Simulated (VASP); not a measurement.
Crystal: Mo3H.

```
H Mo
1.0
     4.43645    0.00000    0.00000
    -2.21822    3.84208    0.00000
     0.00000    0.00000    4.31063
H Mo
1 3
Direct
  0.00000 0.00000 0.00000
  0.33333 0.66667 0.50000
  0.66667 0.33333 0.50000
  0.00000 0.00000 0.50000
```

The cell was generated, and may not be a known phase.

```yaml
Program: VASP 6.6.1
Task: relaxation of cell and atoms
Functional: PBE
Potentials_or_basis: VASP PAW PBE potentials, release 64 (H, Mo_sv)
Cutoff: 600 eV
k_mesh: 5 × 5 × 5
Occupations: gaussian, width 0.2 eV
Spin: no spin polarisation
```

At the start: pressure 3.1 GPa; volume 18.37 Å³/atom.

Question: Where does the relaxation end?

Answer: Over 12 steps the energy falls by 476.8 meV/atom and the volume is 15.21 Å³/atom (-17.2 %); space group P6/mmm (No. 191, to 0.1 Å) before and after.

Step by step:
| step | energy change (eV) | largest force (eV/Å) | pressure (GPa) | volume (Å³) |
| --- | --- | --- | --- | --- |
| 1 | 0.0000 | 0.0000 | 3.09 | 73.48 |
| 2 | -0.6891 | 0.0000 | -13.95 | 76.77 |
| 3 | -0.6905 | 0.0000 | -14.11 | 76.81 |
| 4 | -1.1663 | 0.0000 | -15.14 | 73.05 |
| 5 | -0.9877 | 0.0000 | -1.61 | 60.91 |
| 6 | -1.5307 | 0.0000 | -14.30 | 68.62 |
| 7 | -1.5721 | 0.0000 | -13.09 | 66.91 |
| 8 | -1.8848 | 0.0000 | -2.76 | 61.78 |
| 9 | -1.9000 | 0.0000 | 0.34 | 60.57 |
| 10 | -1.9001 | 0.0000 | 0.66 | 60.45 |
| 11 | -1.9055 | 0.0000 | 0.48 | 60.64 |
| 12 | -1.9073 | 0.0000 | 0.35 | 60.83 |

Final structure:
```xyz
4
Lattice="4.6164 0.0000 0.0000 -2.3082 3.9979 0.0000 0.0000 0.0000 3.2960" Properties=species:S:1:pos:R:3 pbc="T T T"
H     0.0000    0.0000    0.0000
Mo    0.0000    2.6653    1.6480
Mo    2.3082    1.3326    1.6480
Mo    0.0000    0.0000    1.6480
```

Caveat: the volume moved by over 15 % at a fixed basis, so the end points are rough; the highest band isn't always empty, so the run may have too few bands.

The PBE cell relaxation behind this (4 atoms in its input) took 2.4 min (wall time) on one MPI rank of Intel Xeon 6975P-C (Granite Rapids). Command: `mpirun -np 1 vasp_std > vasp.out`. The host was shared with other jobs, which can slow a run.

Checking the settings:

The output of the VASP run above holds a warning:

```
Your highest band is occupied at some k-points! Unless you are
performing a calculation for an insulator or semiconductor, without
unoccupied bands, you have included TOO FEW BANDS!! Please increase
the parameter NBANDS in file INCAR to ensure that the highest band
is unoccupied at all k-points. It is always recommended to include
a few unoccupied bands to accelerate the convergence of
molecular-dynamics runs (even for insulators or semiconductors),
since the presence of unoccupied bands improves wavefunction
prediction and helps to suppress 'band-crossings'.
```

With 25 bands the highest one wasn't always empty. A run without an empty band can't tell whether further states should be occupied, and if they should, its results are off.

So the calculation was run again with this line in the INCAR, all else as before:

```
NBANDS = 35
```

The warning no longer appears.

|  | first run | second run |
| --- | --- | --- |
| relaxed volume per atom (Å³) | 15.21 | 15.21 |
| relaxed length of the first cell vector (Å) | 4.616 | 4.614 |
| relaxed length of the third cell vector (Å) | 3.296 | 3.300 |

Here the values hardly move, which could only be known by checking.

Both runs used VASP 6.6.1, the later one in a build with local bug fixes. The second took 184 s on one core of an Intel Xeon 6975P-C, on a shared host.
